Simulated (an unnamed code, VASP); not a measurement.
## TiTe2: VASP beside the unnamed code

Wanted: the spread between two codes on one cell, functional and k mesh. The cell is taken from a series of runs on this material, whose earlier steps may have relaxed, scaled, displaced or heated it; both programs get it as it stands.

Program: the unnamed code. Level of theory: plane waves, with VASP 6.6.1 beside it; PBE. Results are calculated unless marked as measured.

### Step 1. Starting point

The cell holds 3 atoms: 1 Ti and 2 Te. Cell: a = 3.904 Å, b = 3.904 Å, c = 30.424 Å, α = 90.0°, β = 90.0°, γ = 120.0°. Vacuum lies along c.

### Step 2. The unnamed code: zone-centre phonons, PBE, pair 1

The unnamed code runs on its PAW soft_1 files.

Second derivatives magnify differences that forces hide, and they need a tight electronic threshold.

Input file input.yaml:

```yaml
crystal:
  lattice:
    - [3.9041474204, 0.0, 0.0]
    - [-1.9520737102, 3.3810908462, 0.0]
    - [0.0, 0.0, 30.424]
  atoms:
    - { symbol: Ti, position: [0.0, 0.0, 0.328687878] }
    - { symbol: Te, position: [0.3333333333, 0.6666666667, 0.383733158] }
    - { symbol: Te, position: [0.6666666667, 0.3333333333, 0.273642598] }
  periodic: [true, true, false]
kpoints:
  mp_grid: { grid: [12, 12, 1] }
hamiltonian:
  xc: pbe
  pseudopotentials: { kind: paw, paw: { folder: soft_1 } }
scf:
  occupations: { method: methfessel_paxton, width: 0.2 }
output:
  eigenvalues: true
phonons:
  method: dfpt
```

Command:

```bash
dft run input.yaml --threads 8 --pin off --max-ram 16384MiB --backend cpu --events-out ev --progress --plain --runs-dir out
```

Numbers of over 12 decimals in the logs are rounded to 6 here.

Output:

```text
Warning: crystal.symmetry: narrowed to the stabiliser of the run's FFT grids — unitary ops 12 → 6. A phonons.method: dfpt run fills in the rows of the dynamical matrix that it does not solve by its symmetry operations, which is exact only for operations that map its FFT grids onto themselves: filled in by any other, the frequencies could depend on the order in which like atoms are typed, or, by more than the grids' own error, on where the crystal sits among the grids' points. Excluded: 6 operations. The run can therefore solve more perturbations, solve them on more k-points, or both, and cost more. [rest of the remark cut]
Engine: dft, x86_64-unknown-linux-gnu
Pseudopotentials: kind: paw
Pseudopotential: Ti, paw, valence charge 12, recommended cutoff 420 eV (normal), soft_1/Ti.paw
Pseudopotential: Te, paw, valence charge 16, recommended cutoff 420 eV (normal), soft_1/Te.paw
Functional definition: PBE
  parameter kappa = 0.804
  parameter beta = 0.066725
  exchange = pbe_x(kappa = kappa, mu = beta*pi^2/3)
  correlation = pbe_c(beta = beta)
Crystal: 3 atoms, lattice volume = 401.605 Å³
Basis set: ecut = 420 eV, 7937 PW (Γ), exchange–correlation on 54×54×432 points (8 copies of the dense FFT grid, shifted against one another)
Bands: 27, of which v1, the nominal top of the filled ones, is band 22 counted from 1 (21 counted from 0)
Symmetry: 12 space group operations
k-points: 43 of 144 (irreducible under 2 space group operations, time reversal used)
Non-local potential: Ti, projectors of the file, l = 0: 3, l = 1: 2, l = 2: 3, l = 3: 1
Non-local potential: Te, projectors of the file, l = 0: 2, l = 1: 2, l = 2: 2, l = 3: 1
PAW form: soft (Blöchl's): semilocal exchange-correlation on the pseudo side does not see the compensation charge
PAW one-centre angular grid: Ti, 590 points (default); XC on 64 Gauss nodes
PAW one-centre angular grid: Te, 590 points (default); XC on 64 Gauss nodes
Initial density: superposition of atomic densities (neutral atoms: chi_scale 0, normalization atom)
Initial wavefunctions: pseudopotential atomic-orbital guess
Functional: x = pbe(κ = 0.804, μ = 0.219515), c = pbe(β = 0.066725)
iter 1 solved again at ethr=2.57e-3 eV; its pass at ethr=3.10e-3 eV (dr2=1.13e0 eV) is discarded
SCF iter   1: F=—  HF=-16462.032176 eV  |F-HF|=—  |Δ(HF+E_count)|=         —  Δρ=1.49e-2  dr2=1.14e0  ethr=2.57e-3  ⟨swp⟩=1.5  Hψ=8768  notcnv=0
preconditioner: auto → LDOS  [metal: Δε(μ)=0.020 eV  Ē_g=6.083 eV  σ=0.200 eV  W_gap=0.08  n_scr=36 (ndim 8)  ℏωp=7.4 eV  f_vac=0.748  D(μ)=1.03/eV (n_scr^D=6)  β→1.0]
SCF iter   2: F=—  HF=-16462.188210 eV  |F-HF|=—  |Δ(HF+E_count)|=   1.56e-1  S|Δr|=    0.00e0  Δρ=1.01e-2  dr2=1.55e0  ethr=2.57e-3  ⟨swp⟩=4.3  Hψ=2979  notcnv=0
SCF iter   3: F=—  HF=-16461.799451 eV  |F-HF|=—  |Δ(HF+E_count)|=   3.89e-1  S|Δr|=    0.00e0  Δρ=2.83e-3  dr2=8.23e-2  ethr=2.57e-3  ⟨swp⟩=4.0  Hψ=3112  notcnv=0
SCF iter   4: F=—  HF=-16461.789200 eV  |F-HF|=—  |Δ(HF+E_count)|=   1.03e-2  S|Δr|=    0.00e0  Δρ=1.72e-3  dr2=2.02e-2  ethr=1.87e-4  ⟨swp⟩=3.3  Hψ=1970  notcnv=0
SCF iter   5: F=—  HF=-16461.787046 eV  |F-HF|=—  |Δ(HF+E_count)|=   2.15e-3  S|Δr|=    0.00e0  Δρ=2.70e-4  dr2=2.62e-4  ethr=4.60e-5  ⟨swp⟩=1.9  Hψ=1334  notcnv=0
SCF iter   6: F=—  HF=-16461.787093 eV  |F-HF|=—  |Δ(HF+E_count)|=   4.74e-5  S|Δr|=    0.00e0  Δρ=5.66e-5  dr2=5.47e-6  ethr=5.95e-7  ⟨swp⟩=3.6  Hψ=2707  notcnv=0
SCF iter   7: F=—  HF=-16461.787116 eV  |F-HF|=—  |Δ(HF+E_count)|=   2.27e-5  S|Δr|=    0.00e0  Δρ=1.51e-5  dr2=1.07e-6  ethr=1.24e-8  ⟨swp⟩=3.2  Hψ=2501  notcnv=0
SCF iter   8: F=—  HF=-16461.787183 eV  |F-HF|=—  |Δ(HF+E_count)|=   6.76e-5  S|Δr|=    0.00e0  Δρ=2.01e-6  dr2=1.40e-8  ethr=2.43e-9  ⟨swp⟩=3.4  Hψ=2577  notcnv=0
SCF iter   9: F=—  HF=-16461.787183 eV  |F-HF|=—  |Δ(HF+E_count)|=   5.93e-8  S|Δr|=    0.00e0  Δρ=4.80e-7  dr2=9.41e-10  ethr=3.18e-11  ⟨swp⟩=3.6  Hψ=2858  notcnv=0
SCF iter  10: F=—  HF=-16461.787183 eV  |F-HF|=—  |Δ(HF+E_count)|=   6.24e-9  S|Δr|=    0.00e0  Δρ=1.46e-7  dr2=1.28e-10  ethr=2.14e-12  ⟨swp⟩=2.8  Hψ=2313  notcnv=0
SCF iter  11: F=-16461.787183 eV  HF=-16461.787183 eV  |F-HF|=4.00e-11  |Δ(HF+E_count)|=   1.32e-9  S|Δr|=    0.00e0  Δρ=2.21e-8  dr2=3.88e-12  ethr=1.00e-12  ⟨swp⟩=12.9  Hψ=9341  notcnv=0
SCF 1 converged in 11 iterations: F = -16461.787183 eV  dr2 = 3.88e-12
  greatest PAW one-centre occupation: 0.999 electrons in one spin orbital (limit 2), on the Ti atom at site 0 (counted from 0), in its partial waves of l = 0
DFPT response loops at Γ: preconditioner auto → none (partly filled bands, converged f_vac=0.755); β = 0.50; Broyden in place of MSR1
SCF converged after 11 iterations
Stability not checked: this state was not tested for a lower state beside it, because cold or Methfessel-Paxton smearing, or corrected tetrahedra, fill the levels in a way that the test cannot read (fill_not_monotonic; see scf.lower_state_search)
Free energy (F): -16461.787183 eV
Harris-Foulkes:  -16461.787183 eV  (|F-HF|=4.00e-11)
Internal energy: -16461.790494 eV  (E = F + TS)
E sigma→0 (E₀):  -16461.788011 eV
Entropy (-TS):   0.003310 eV (1.103 meV/atom)
Fermi energy:    -4.969203 eV
--- Per-component energies (eV) ---
  E_band       = -1332.991875
  E_kinetic    = 621.173210
  E_local      = -82038.826111  (includes V_loc(G=0)·N_el)
  E_nonlocal   = 192.942018
  E_hartree    = 40603.006829
  E_xc         = -359.285468
  E_vxc        = -346.898441  (∫ρ·V_xc dr)
  E_paw        = -10385.604575  (= ΣΔE_a)
  E_vpaw       = -967.396543  (= ΣTr[D̂ρ^β])
  E_aug_tail   = 0.000105  (compensation charges beyond the density's cutoff)
  E_ewald      = 34904.803497
  E_smearing   = 0.003310  (= −TS)
  E_closure    = 0.000000  (closes the sum)
  Σ components = -16461.787183   (vs F -16461.787183, Δ=0.00e0)
--- Band table (eV; the first three rows and the last of 43) ---
  k-point 0: bands = [... 18 lower, -6.7251, -6.0039, -4.6954, -4.6954, -4.3786, -4.2361, -4.2361, -1.8736, ... 1 higher]
  k-point 1: bands = [... 18 lower, -6.7127, -5.8108, -5.1956, -4.9608, -4.5493, -4.0315, -3.9959, -2.2780, ... 1 higher]
  k-point 2: bands = [... 18 lower, -6.6871, -6.2293, -5.6189, -5.3455, -4.6512, -3.8449, -3.8377, -2.8130, ... 1 higher]
  k-point 42: bands = [... 18 lower, -7.5854, -7.1148, -7.0834, -6.4249, -4.2707, -3.9380, -3.9379, -3.0502, ... 1 higher]
--- Phonons (Γ-DFPT): 6 representative perturbations + reference, on 43 of 144 k-points (Σ response iterations 29) ---
  ASR residual: 8.703e-5 → 0.000e0 eV/Å²; symmetrization residual: 5.954e-5 eV/Å²
  The last average, over the group as it would stand without the narrowing to the FFT grids, took up to 2.039e-6 eV/Å² of the zone centre's force constants
  ASR residual per site (eV/Å²): 8.70e-5 4.54e-5 4.17e-5
  Γ frequencies (cm⁻¹): 0.00 0.00 0.00 92.46 92.46 127.77 133.28 133.28 234.01
  non-analytic LO–TO correction: not included (Born effective charges unavailable; polar crystals: no LO–TO splitting at Γ)
```

Run time: 22 s. Hardware: 8 threads of AMD EPYC 9B45 (Zen 5), shared host; peak memory 2.2 GiB.

In the SCF lines HF is the Harris–Foulkes energy and dr2 the Hartree energy of the density residual, in eV; the loop may stop once dr2 is under the threshold and the program's other checks hold. Hψ counts applications of the Hamiltonian.

(Continued in part 2 of 3.)

[Lines on the potential files, build, host, timing and source positions are cut from VASP's logs without a mark.]

[Logs are printed without paths, hosts, clocks, repeated set-up lines and the standing remarks that a program may print on its own settings, such as how far it seeks lower states.]

[Hosts, paths, dates, database ids (printed as entryN), source tags and the programs' standing remarks are cut or masked in the printed files.]

[VASP runs that did not converge can be left out without a line of their own.]
